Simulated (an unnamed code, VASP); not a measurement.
One calculation of Fe3Co2, two programs

```
Fe Co
1.0
     2.50146    0.00000    0.00000
    -1.25073    2.16633    0.00000
     0.00000    0.00000   20.26794
Fe Co
6 4
Direct
  0.33333 0.66667 0.00000
  0.33333 0.66667 0.20000
  0.33333 0.66667 0.40000
  0.33333 0.66667 0.60000
  0.33333 0.66667 0.80000
  0.66667 0.33333 0.50000
  0.66667 0.33333 0.10000
  0.66667 0.33333 0.30000
  0.66667 0.33333 0.70000
  0.66667 0.33333 0.90000
```

Alike in both runs: task single point; functional PBE; k mesh 6 × 6 × 1; occupations gaussian, width 0.1 eV; collinear spin.

|  | VASP | unnamed code |
| --- | --- | --- |
| version | VASP 6.6.1 | unnamed code |
| potentials or method | VASP PAW PBE potentials, release 64 (Fe_sv, Co_sv) | scalar-relativistic, plane waves, PAW |
| plane-wave cutoff (eV) | 690 | 420 |
| valence electrons in the cell | 164 | 164 |

```tsv
	VASP	unnamed code	unnamed code less VASP
gap on the k mesh at the Fermi level (eV)	none	none	-
pressure (GPa)	11.7	11.1	-0.62
traceless stress, the component that is largest in VASP (GPa)	5.11	5.62	+0.507
rms of the force components (eV/Å)	0.150	0.153	+0.0029
net moment per atom (μB)	2.16	2.18	+0.021
size of the moment on the site where the two differ most (μB)	2.44	2.55	+0.107
```

Site moments also hang on the region over which each program counts them. Atom by atom the forces differ by 0.006 eV/Å (rms over components). A gap of «none» marks a metal or a gap that the smearing closes.

The k mesh is coarse, so the values compare programs but aren't converged. Noted on VASP's run: too few bands were computed for a metal, which may touch its energy and stress.

Cost of the runs:

- unnamed code: 15 s of wall time on 4 threads of an Intel Xeon at 2.7 GHz, started by `dft run input.yaml --threads 4 --pin off --max-ram 8192MiB --backend cpu --events-out ev --progress --plain --runs-dir out`.

Each run was timed once on a host shared with other jobs, which can slow it. A time includes anything else that the run computed. The unnamed code was a development build.

Follow-up:

The output of the VASP run above holds a warning:

```
Your highest band is occupied at some k-points! Unless you are
performing a calculation for an insulator or semiconductor, without
unoccupied bands, you have included TOO FEW BANDS!! Please increase
the parameter NBANDS in file INCAR to ensure that the highest band
is unoccupied at all k-points. It is always recommended to include
a few unoccupied bands to accelerate the convergence of
molecular-dynamics runs (even for insulators or semiconductors),
since the presence of unoccupied bands improves wavefunction
prediction and helps to suppress 'band-crossings'.
```

With 97 bands the highest one wasn't always empty. A run without an empty band can't tell whether further states should be occupied, and if they should, its results are off.

So the calculation was run again with this line in the INCAR, all else as before:

```
NBANDS = 136
```

The warning no longer appears.

|  | first run | second run |
| --- | --- | --- |
| energy per atom, σ → 0 (eV) | -7.7176 | -7.7207 |
| pressure (GPa) | 11.74 | 9.72 |
| size of the cell's net moment (μB) | 21.57 | 21.83 |
| largest force on an atom (eV/Å) | 0.574 | 0.578 |

With the change the pressure falls by 2.02 GPa and the net moment rises by 0.26 μB. As far as this setting goes, the second run's values are the better ones. The other settings and the input cell are as before, and weren't tested.

Both runs used VASP 6.6.1, the later one in a build with local bug fixes that don't change this comparison.
